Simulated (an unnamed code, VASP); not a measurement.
## Si: VASP beside the unnamed code

Wanted: the spread between two codes on one cell, functional and k mesh. The cell is taken from a series of VASP runs on this material, whose earlier steps may have relaxed, scaled or displaced it; both programs get it as it stands. Valence electrons are named where the data sets of a main pair hold unlike numbers.

Main program and level: unnamed code; plane waves, with VASP 6.6.1 beside it; HSE06.

## 1. The structure

Symmetry: I4_1/amd, No. 141, tetragonal system. Conventional cell: a = 3.828 Å, b = 3.828 Å, c = 5.509 Å, α = 90.00°, β = 90.00°, γ = 90.00°. Nearest to Si lie 4 Si at 2.36 Å.

## 2. VASP: single point, HSE06

A single point takes one fixed geometry, so differences don't come from the geometry; what else differs is listed under the comparison.

Lines of VASP's logs that name or quote its potential files are left out.

The run reads the wave functions of an earlier VASP run, which isn't shown here.

INCAR

```
SYSTEM = Si
PREC = Accurate
ENCUT = 450
EDIFF = 1E-06
NELM = 100
ISMEAR = 0
SIGMA = 0.02
LREAL = .FALSE.
ALGO = Normal
LHFCALC = .TRUE.
AEXX = 0.25
GGA = PE
HFSCREEN = 0.2
LASPH = .TRUE.
NBANDS = 9
PRECFOCK = Fast
LWAVE = .FALSE.
LCHARG = .FALSE.
KPAR = 4
```

POSCAR

```
Si
1.0
    0.0000000000      2.7068810340      2.7547299410
    2.7068810340      0.0000000000      2.7547299410
    2.7068810340      2.7068810340      0.0000000000
Si
2
Direct
    0.0000000000      0.0000000000      0.0000000000
    0.2500000000      0.2500000000      0.2500000000
```

KPOINTS

```
Automatic mesh
0
Gamma
5 5 5
0 0 0
```

KPOINTS_OPT

```
Line mode
6
Line-mode
Reciprocal
  0.00000000   0.00000000   0.00000000
  0.02192144   0.02192144   0.00000000

  0.00000000   0.00000000   0.00000000
 -0.00000000  -0.02154067  -0.02154067

  0.31000000   0.31000000   0.00000000
  0.50000000   0.50000000   0.00000000

  0.00000000   0.31000000   0.31000000
  0.00000000   0.50000000   0.50000000

  0.45000000   0.45000000   0.45000000
  0.50000000   0.50000000   0.50000000

  0.45000000   0.00000000   0.00000000
  0.50000000   0.00000000   0.00000000

  0.42500000   0.42500000   0.00000000
  0.42500000   0.44654067   0.02154067

  0.50000000   0.50000000   0.50000000
  0.48476844   0.51523156   0.50000000
```

The projector-augmented-wave data sets are Si (PBE family, release 64).

The run is started by

```sh
$ mpirun -np 4 vasp_std
```

Numbers of over 12 decimals in the logs are rounded to 6 here.

Log:

```text
[banner, memory and clock lines left out]
running    4 mpi-ranks, on    1 nodes
 distrk:  each k-point on    1 cores,    4 groups
 distr:  one band on    1 cores,    1 groups

 POSCAR found type information on POSCAR Si
 POSCAR found :  1 types and       2 ions
 LDA part: xc-table for (Slater+PW92), standard interpolation
 found WAVECAR, reading the header
 POSCAR, INCAR and KPOINTS ok, starting setup
 FFT: planning ... GRIDC
 FFT: planning ... GRID_SOFT
 FFT: planning ... GRID
 reading WAVECAR
 the WAVECAR file was read successfully
 initial charge from wavefunction
 entering main loop
       N       E                     dE             d eps       ncg     rms          rms(c)
DAV:   1    -0.125271783442E+02   -0.12527E+02   -0.40687E-01   324   0.453E+00    0.350E+00
DAV:   2    -0.125295410426E+02   -0.23627E-02   -0.70829E-03   402   0.724E-01    0.227E+00
DAV:   3    -0.125290569489E+02    0.48409E-03   -0.26078E-04   400   0.113E-01    0.133E+00
DAV:   4    -0.125288669319E+02    0.19002E-03   -0.47180E-05   402   0.464E-02    0.767E-01
DAV:   5    -0.125288008347E+02    0.66097E-04   -0.18049E-05   403   0.285E-02    0.438E-01
DAV:   6    -0.125287793620E+02    0.21473E-04   -0.62428E-06   424   0.166E-02    0.251E-01
DAV:   7    -0.125287715063E+02    0.78557E-05   -0.24995E-06   362   0.106E-02    0.142E-01
DAV:   8    -0.125287692828E+02    0.22236E-05   -0.75785E-07   203   0.589E-03    0.813E-02
DAV:   9    -0.125287687387E+02    0.54411E-06   -0.30167E-07   207   0.382E-03
   1 F= -.12528769E+02 E0= -.12528769E+02  d E =-.721535E-12
 Start KPOINTS_OPT (optional k-point list driver)
k-point batch [1-18\48]
       N       E                     dE             ncg
DAV:   1     0.608738977350E+03   -0.10767E+04      324
DAV:   2     0.232480638532E+03   -0.37626E+03      487
DAV:   3     0.185559718900E+03   -0.46921E+02      425
DAV:   4     0.184939006408E+03   -0.62071E+00      401
DAV:   5     0.184930729418E+03   -0.82770E-02      405
DAV:   6     0.184930628552E+03   -0.10087E-03      501
DAV:   7     0.184930627025E+03   -0.15277E-05      403
DAV:   8     0.184930627009E+03   -0.16043E-07      341
[...]
k-point batch [37-48\48]
       N       E                     dE             ncg
DAV:   1     0.162492105954E+04   -0.24358E+04      216
DAV:   2     0.141257295472E+04   -0.21235E+03      313
DAV:   3     0.139695173925E+04   -0.15621E+02      319
DAV:   4     0.139685041998E+04   -0.10132E+00      336
DAV:   5     0.139684981237E+04   -0.60761E-03      336
DAV:   6     0.139684981051E+04   -0.18589E-05      318
DAV:   7     0.139684981050E+04   -0.41100E-08      336
```

From OUTCAR (step 2):

```text
ion  position               nearest neighbor table
   1  0.000  0.000  0.000-   2 2.36   2 2.36   2 2.36   2 2.36
   2  0.250  0.250  0.250-   1 2.36   1 2.36   1 2.36   1 2.36

  LATTYP: Found a body centered tetragonal cell.
 ALAT       =     3.8281078700
 C/A-ratio  =     1.4392122869

 Subroutine GETGRP returns: Found 16 space group operations
 (whereof  8 operations were pure point group operations)

The static configuration has the point symmetry D_2d.
 The point group associated with its full space group is D_4h.

 Found     18 irreducible k-points:

   k-points           NKPTS =     18   k-points in BZ     NKDIM =    125   number of bands    NBANDS=      9

   dimension x,y,z NGX =    28 NGY =   28 NGZ =   28
   dimension x,y,z NGXF=    56 NGYF=   56 NGZF=   56

   ENCUT  =  450.0 eV  33.07 Ry    5.75 a.u.   6.68  6.68  6.62*2*pi/ulx,y,z

   NELECT =       8.0000    total number of electrons

 k-points in reciprocal lattice and weights: Automatic mesh
   0.00000000  0.00000000  0.00000000       0.008
   0.20000000  0.00000000  0.00000000       0.064
   0.40000000 -0.00000000  0.00000000       0.064
   0.20000000  0.20000000  0.00000000       0.016
   0.40000000  0.20000000  0.00000000       0.064
  -0.40000000  0.20000000  0.00000000       0.064
  -0.20000000  0.20000000  0.00000000       0.032
   0.40000000  0.40000000  0.00000000       0.016
  -0.40000000  0.40000000  0.00000000       0.032
[...]
-0.40000000  0.00000000  0.40000000       0.064
  -0.40000000  0.20000000  0.40000000       0.064

  exchange ACFDT corr.  =         0.00000000  see jH, gK, PRB 81, 115126

 average (electrostatic) potential at core
       1 -79.5990       2 -79.5990

 E-fermi :   5.5187

 k-point     1 :       0.0000    0.0000    0.0000
  band No.  band energies     occupation
      1      -7.8419      2.00000
      2       5.2978      2.00000
      3       5.4307      2.00000
      4       5.4307      2.00000
      5       8.7129      0.00000
      6       8.7129      0.00000
      7       8.7765      0.00000
      8       9.6404      0.00000
      9      14.0178      0.00000

 k-point     2 :       0.2000    0.0000    0.0000
  band No.  band energies     occupation
      1      -7.2719      2.00000
      2       2.1428      2.00000
      3       4.7146      2.00000
      4       4.8405      2.00000
      5       8.3527      0.00000
      6       9.5801      0.00000
      7       9.5841      0.00000
      8      12.4209      0.00000
      9      13.3708      0.00000

 k-point     3 :       0.4000   -0.0000    0.0000
  band No.  band energies     occupation
      1      -5.7681      2.00000
      2      -1.5051      2.00000
      3       4.0781      2.00000
      4       4.2515      2.00000
      5       7.7058      0.00000
      6       9.5763      0.00000
      7       9.7042      0.00000
      8      14.1552      0.00000
      9      15.4646      0.00000

  energy-cutoff  :      450.00
  volume of cell :       40.37
      direct lattice vectors                 reciprocal lattice vectors
     0.000000000  2.706881034  2.754729941    -0.184714435  0.184714435  0.181505995
     2.706881034  0.000000000  2.754729941     0.184714435 -0.184714435  0.181505995
     2.706881034  2.706881034  0.000000000     0.184714435  0.184714435 -0.181505995

 POSITION                                       TOTAL-FORCE (eV/Angst)
 -----------------------------------------------------------------------------------
      0.00000      0.00000      0.00000         0.000000      0.000000     -0.000000
      1.35344      1.35344      1.37736        -0.000000     -0.000000      0.000000
 -----------------------------------------------------------------------------------
    total drift:                               -0.000000     -0.000000      0.000000

  FREE ENERGIE OF THE ION-ELECTRON SYSTEM (eV)
  ---------------------------------------------------
  free  energy   TOTEN  =       -12.5287687387 eV

  energy  without entropy=      -12.5287687387  energy(sigma->0) =      -12.52876874

[... 3 further parts left out ...]
```

The gap is read at the computed k points alone, so it is an upper bound if they miss the band edges. The k-mesh is coarse for exact exchange; levels may shift by about 0.1 eV on a finer one. The PAW data sets were made with PBE, which is usual practice but a small mismatch for other functionals.

## 3. The unnamed code: single point, HSE06

The unnamed code runs on its default PAW (the set named soft_2) files.

The same cell, functional, mesh and smearing now go to the unnamed code, which takes its cutoff from its data sets.

input.yaml

```yaml
crystal:
  lattice:
    - [0.0, 2.706881034, 2.754729941]
    - [2.706881034, 0.0, 2.754729941]
    - [2.706881034, 2.706881034, 0.0]
  atoms:
    - { symbol: Si, position: [0.0, 0.0, 0.0] }
    - { symbol: Si, position: [0.25, 0.25, 0.25] }
hamiltonian:
  xc: { exchange: pbe, correlation: pbe, exx: { coeff: 0.25, omega: 0.2 } }
  pseudopotentials: { kind: paw }
kpoints:
  mp_grid: { grid: [5, 5, 5] }
scf:
  occupations: { method: gaussian, width: 0.02 }
  n_extra_bands: 4
output:
  forces: true
  stress: true
  eigenvalues: true
```

The run is started by

```sh
$ dft run input.yaml --threads 4 --pin off --max-ram 9216MiB --backend cpu --events-out ev --progress --plain --runs-dir out
```

Log:

```text
Warning: output.stress: scf.convergence.dr2_threshold = 1e-7 eV (the SCF's general default) is looser than the 2e-10 eV advised for a printed stress (1e-10 eV for each atom of the cell: 2). What an SCF threshold leaves in a stress goes as its square root, and in the free energy as the threshold itself, and one threshold admits the most on a small cell: [figures from the program's tests cut] Set scf.convergence.dr2_threshold to 2e-10 eV or tighter. The threshold is an SCF's pass mark: one that does not reach it within its budget of iterations ends unconverged, or closes short of it on a stop that the run arms, and scf.convergence.dr2_threshold's page says what that costs each kind of run
Warning: output.stress: scf.exx.energy_threshold = 1e-6 eV is looser than the 2e-8 eV advised for a stress under a hybrid functional (1e-8 eV for each atom of the cell: 2). Every SCF of the exchange loop can meet its threshold on dr2 while the loop round them stops early: no threshold on dr2 bounds what that leaves in the stress. Set scf.exx.energy_threshold to 2e-8 eV or tighter. The threshold is the loop's pass mark: a loop that does not reach it within its budget of cycles ends unconverged, and scf.exx.energy_threshold's page has the law
scf.n_extra_bands = 4 over 4 filled bands (N_el = 8.0): the run solves 8 bands
Engine: dft, aarch64-unknown-linux-gnu
Pseudopotentials: kind: paw
Pseudopotential: Si, paw, valence charge 4, recommended cutoff 420 eV (normal), Si.paw
Functional definition: unnamed
  parameter a_1 = 0.25
  parameter omega_1 = 0.2/angstrom
  exchange = pbe_x + (-a_1)*pbe_x_sr(omega_1) + a_1*exact_x_sr(omega_1)
  correlation = pbe_c
Crystal: 2 atoms, lattice volume = 40.369 Å³
Basis set: ecut = 420 eV, 789 PW (Γ), exchange–correlation on 54×54×54 points (8 copies of the dense FFT grid, shifted against one another)
Bands: 8, of which v1, the nominal top of the filled ones, is band 4 counted from 1 (3 counted from 0)
Symmetry: 16 space group operations
Space group: I41/amd (ITA 141), of the structure as read, at distance tolerance 3.4e-5 Å
k-points: 18 of 125
Non-local potential: Si, projectors of the file, l = 0: 2, l = 1: 2, l = 2: 2
PAW form: soft (Blöchl's): semilocal exchange-correlation on the pseudo side does not see the compensation charge
PAW frozen core: Si, regenerated for the run's functional, and the local potential with it (the file was generated under x = pbe(κ = 0.804, μ = 0.219515), c = pbe(β = 0.066725))
PAW one-centre angular grid: Si, 110 points (default); XC on 64 Gauss nodes
Initial density: superposition of atomic densities (neutral atoms: chi_scale 0, normalization atom), corrected by the library's trained network
Initial wavefunctions: pseudopotential atomic-orbital guess
Functional: x = pbe(κ = 0.804, μ = 0.219515), c = pbe(β = 0.066725), warm-up for x = pbe(κ = 0.804, μ = 0.219515) + 0.25 (exact − pbe) at short range (hse, ω = 0.2 Å⁻¹), c = pbe(β = 0.066725)
SCF iter   1: F=—  HF=-1271.544495 eV  |F-HF|=—  |Δ(HF+E_count)|=         —  Δρ=6.44e-4  dr2=1.13e-4  ethr=1.77e-3  ⟨swp⟩=8.2  Hψ=741  notcnv=0
preconditioner: auto → none  [insulator: Δε(μ)=0.492 eV  Ē_g=9.475 eV  σ=0.020 eV  W_gap=1.00  n_scr=8 (ndim 8)  ℏωp=16.5 eV  f_vac=0.000  D(μ)=0.00/eV (n_scr^D=0)]
SCF iter   2: F=-1271.544707 eV  HF=-1271.544663 eV  |F-HF|=4.37e-5  |Δ(HF+E_count)|=   1.68e-4  Δρ=3.16e-4  dr2=1.99e-5  ethr=1.42e-6  ⟨swp⟩=4.2  Hψ=451  notcnv=0  defer=4
SCF 1 stopped early in 2 iterations: F = -1271.544707 eV  dr2 = 1.99e-5
  greatest PAW one-centre occupation: 0.630 electrons in one spin orbital (limit 2), on the Si atom at site 1 (counted from 0), in its partial waves of l = 0
Initial density: handed on by an earlier stage of this run
Initial wavefunctions: those handed on with the density
Functional: x = pbe(κ = 0.804, μ = 0.219515) + 0.25 (exact − pbe) at short range (hse, ω = 0.2 Å⁻¹), c = pbe(β = 0.066725)
Exchange kernel: α = 0.2500, screened, ω = 0.2000 Å⁻¹, Wigner–Seitz truncation, v(0) = 1124.3007 eV·Å³, q-mesh 5×5×5, nearest image of the exchange supercell L = 19.14 Å, pair-density grid 20×20×20, without the augmentation charges, whose exchange is taken in its separable form by FFT convolution over the k-point mesh (sized by the pseudopotential files, 24×24×24 at the most), smooth part of the exact exchange by density-matrix convolution
Frozen-core exchange: fock
SCF iter   1: F=—  HF=-1272.530681 eV  |F-HF|=—  |Δ(HF+E_count)|=         —  Δρ=3.00e-3  dr2=2.69e-3  ethr=2.49e-6  ⟨swp⟩=6.5  Hψ=738  notcnv=0
preconditioner: auto → none  [insulator: Δε(μ)=1.036 eV  Ē_g=10.870 eV  σ=0.020 eV  W_gap=1.00  n_scr=8 (ndim 8)  ℏωp=16.5 eV  f_vac=0.000  D(μ)=0.00/eV (n_scr^D=0)]
SCF iter   2: F=—  HF=-1272.529606 eV  |F-HF|=—  |Δ(HF+E_count)|=   1.07e-3  Δρ=1.38e-3  dr2=7.75e-4  ethr=2.49e-6  ⟨swp⟩=3.0  Hψ=315  notcnv=0
SCF iter   3: F=—  HF=-1272.531938 eV  |F-HF|=—  |Δ(HF+E_count)|=   2.33e-3  Δρ=4.40e-4  dr2=6.19e-5  ethr=2.49e-6  ⟨swp⟩=3.9  Hψ=360  notcnv=0
iter 4 solved again at ethr=5.47e-9 eV; its pass at ethr=6.31e-7 eV (dr2=4.38e-7 eV) is discarded
SCF iter   4: F=—  HF=-1272.531920 eV  |F-HF|=—  |Δ(HF+E_count)|=   1.82e-5  Δρ=4.07e-5  dr2=5.43e-6  ethr=5.47e-9  ⟨swp⟩=4.0  Hψ=592  notcnv=0
eigensolver tolerance schedule: the retry pair's looser diagonalisation over-reported the residual by 0.49 of it (diagonalisation noise at 0.49 of the residual, at the tolerance the schedule requests for it); recorded, not acted on — ethr = c·dr2/N_el stays at c = 1.0e-1
SCF iter   5: F=-1272.531962 eV  HF=-1272.531963 eV  |F-HF|=7.99e-7  |Δ(HF+E_count)|=   4.24e-5  Δρ=7.03e-5  dr2=1.79e-6  ethr=3.68e-9  ⟨swp⟩=4.9  Hψ=422  notcnv=0
SCF 2 stopped early in 5 iterations: F = -1272.531962 eV  dr2 = 1.79e-6
  greatest PAW one-centre occupation: 0.635 electrons in one spin orbital (limit 2), on the Si atom at site 1 (counted from 0), in its partial waves of l = 0
hybrid outer 1: dexx = +3.069e-3 eV, tail = 5.08e-6 eV
Exchange kernel: α = 0.2500, screened, ω = 0.2000 Å⁻¹, Wigner–Seitz truncation, v(0) = 1124.3007 eV·Å³, q-mesh 5×5×5, nearest image of the exchange supercell L = 19.14 Å, pair-density grid 20×20×20, without the augmentation charges, whose exchange is taken in its separable form by FFT convolution over the k-point mesh (sized by the pseudopotential files, 24×24×24 at the most), smooth part of the exact exchange by density-matrix convolution
Frozen-core exchange: fock
SCF iter   1: F=—  HF=-1272.531950 eV  |F-HF|=—  |Δ(HF+E_count)|=         —  Δρ=1.50e-5  dr2=5.85e-8  ethr=3.17e-7  ⟨swp⟩=4.2  Hψ=344  notcnv=0
preconditioner: auto → none  [insulator: Δε(μ)=1.082 eV  Ē_g=10.881 eV  σ=0.020 eV  W_gap=1.00  n_scr=8 (ndim 8)  ℏωp=16.5 eV  f_vac=0.000  D(μ)=0.00/eV (n_scr^D=0)]
SCF iter   2: F=-1272.531950 eV  HF=-1272.531950 eV  |F-HF|=9.32e-10  |Δ(HF+E_count)|=   5.52e-9  Δρ=7.09e-6  dr2=7.90e-9  ethr=7.08e-10  ⟨swp⟩=3.8  Hψ=302  notcnv=0
SCF 3 converged in 2 iterations: F = -1272.531950 eV  dr2 = 7.90e-9
  Residual-converged pass: ⟨swp⟩=3.1  Hψ=276  notcnv=0  max |occ|·‖R‖ = 2.3e-6 eV (tolerance 2.4e-6 eV)  dr2=7.94e-9  dr2_onsite=2.05e-10  max |Δocc| = 0.0e0
hybrid outer 2: dexx = +2.189e-8 eV, tail = 1.66e-8 eV, Δε = 8.74e-4 eV (about 9.50e-5 eV left of the loop's levels)
hybrid SCF converged: 2 outer / 7 inner (+2 warm-up), last move |dexx| = 2.19e-8 eV, tail = 1.66e-8 eV
Stability not checked: this state was not tested for a lower state beside it, because the functional holds exact exchange (a hybrid, or Hartree-Fock), whose exchange loop this test does not read (fock_operator; see scf.lower_state_search)
Free energy (F): -1272.531950 eV
Frozen-core exchange: fock
Harris-Foulkes:  -1272.531950 eV  (|F-HF|=9.32e-10)
Internal energy: -1272.531950 eV  (E = F + TS)
E sigma→0 (E₀):  -1272.531950 eV
Fermi energy:    6.387618 eV
--- Per-component energies (eV) ---
  E_band       = 2.025588
  E_kinetic    = 80.900514
  E_local      = -54.379066  (includes V_loc(G=0)·N_el)
  E_nonlocal   = 50.522196
  E_hartree    = 15.134000
  E_xc         = -89.782647
  E_vxc        = -76.203218  (∫ρ·V_xc dr)
  E_exx        = -11.283006  (= α·E_x^exact, valence–valence)
  E_paw        = -1035.603187  (= ΣΔE_a)
  E_vpaw       = -6.516633  (= ΣTr[D̂ρ^β])
  E_aug_tail   = 0.000012  (compensation charges beyond the density's cutoff)
  E_ewald      = -227.922427
  E_core_change = -0.118339  (= ΣΔE_core)
  E_smearing   = -0.000000  (= −TS)
  E_closure    = 0.000000  (closes the sum)
  Σ components = -1272.531950   (vs F -1272.531950, Δ=0.00e0)
--- Forces (eV/Å), atoms counted from 1 ---
  atom   1  Si    -0.00000000     0.00000000     0.00000000
  atom   2  Si    -0.00000000     0.00000000     0.00000000
  max |Σ_I F_I| component: 5.55e-17 eV/Å
--- Stress (GPa, compression-positive) ---
        0.491019       0.000000       0.000000
        0.000000       0.491019       0.000000
        0.000000       0.000000      -1.423721
  P = ⅓ Tr σ = -0.1472 GPa (-1.472 kbar)
--- Band table (eV; the first three rows and the last of 18) ---
  k-point 0: bands = ["-7.4244", "5.7137", "5.8468", "5.8468", "9.1185", "9.1185", "9.1816", "10.0511"]
  k-point 1: bands = ["-6.8545", "2.5567", "5.1295", "5.2554", "8.7594", "9.9854", "9.9899", "12.8307"]
  k-point 2: bands = ["-5.3506", "-1.0918", "4.4926", "4.6662", "8.1130", "9.9792", "10.1074", "14.5537"]
  k-point 17: bands = ["-3.1293", "-2.4819", "1.4257", "3.0920", "7.5663", "9.8549", "15.1042", "15.5044"]
```

The job ended after 3.8 s (4 threads of Arm Neoverse V2, shared host; peak memory 0.56 GiB; 12 s of CPU time).

The run ends at a pressure of -0.15 GPa.

## 4. Comparison

Known differences besides the potentials themselves: exact exchange at q = 0 is treated differently, which shows on coarse meshes; VASP keeps PBE cores, the unnamed code makes them for the functional; the cutoff is 420 eV in the unnamed code and 450 eV in VASP; VASP takes a coarser grid for exact exchange (PRECFOCK = Fast). Total energies have different zeros and are not compared.

Both answers:

```
                                                     quantity  unnamed  VASP  difference
gap as sampled (VASP's with further points off the mesh) (eV)   1.082  1.086      -0.004
```

## 5. Outcome

* difference in gap as sampled (VASP's with further points off the mesh) (single point, HSE06): -0.0038 eV

In words: The difference in gap as sampled (VASP's with further points off the mesh) is -0.0038 eV (single point, HSE06), within the 0.08 eV picked in this series as the mark of a large difference. How closely two codes agree says nothing of how well the functional describes the real material.

## Rerun: two gaps read on unlike k points

Besides its 5×5×5 mesh, VASP's single point in step 2 was given 48 more k points in KPOINTS_OPT, and its gap of 1.086 eV was read over all of them. It found its conduction bottom at (0, 0.424, 0.424), off the mesh. The unnamed code's gap is read on the mesh alone, so a comparison of the two mixes the programs' difference with one of sampling.

Below, "first run" is VASP's single point in step 2. The rerun leaves KPOINTS_OPT out, so that both programs see the same points. Each hybrid run starts from fresh semilocal orbitals, whose time isn't counted.

Started by `mpirun -np 4 vasp_std`, the last run ends with:

```text
DAV:   7    -0.125287715070E+02    0.78578E-05   -0.25001E-06   363   0.106E-02    0.142E-01
DAV:   8    -0.125287692829E+02    0.22241E-05   -0.75801E-07   203   0.589E-03    0.813E-02
DAV:   9    -0.125287687386E+02    0.54433E-06   -0.30179E-07   207   0.382E-03
   1 F= -.12528769E+02 E0= -.12528769E+02  d E =-.721514E-12
```

The runs side by side:

| run | k mesh | extra k points | gap (eV) |
| --- | --- | --- | --- |
| first run | 5×5×5 | 48 | 1.086 |
| the same again | 5×5×5 | 48 | 1.086 |
| rerun | 5×5×5 | 0 | 1.094 |

The first run was on 4 MPI ranks of AMD EPYC 9R45 (Zen 5), shared host. The later ones used another build of VASP 6.6.1, on AMD EPYC (Zen 4) in virtual machines on shared hosts.

On the mesh alone VASP's gap is 1.094 eV. The first run's 1.086 eV is the better estimate of the gap itself, since it saw more of the zone, but only the rerun's can be set beside the unnamed code's (differences are the unnamed code less VASP):

| gap (eV) | unnamed code | VASP, first | VASP, rerun | difference, first | difference, rerun |
| --- | --- | --- | --- | --- | --- |
| HSE06 single point (step 2) | 1.082 | 1.086 | 1.094 | -0.004 | -0.012 |

For this pair, the last column replaces the difference in the gap given above, and any verdict drawn from it.

[Lines on the potential files, build, host, timing and source positions are cut from VASP's logs without a mark.]

[Logs are printed without paths, hosts, clocks, repeated set-up lines and the standing remarks that a program may print on its own settings, such as how far it seeks lower states.]

[Hosts, paths, dates, database ids (printed as entryN), source tags and the programs' standing remarks are cut or masked in the printed files.]

[VASP runs that did not converge can be left out without a line of their own.]
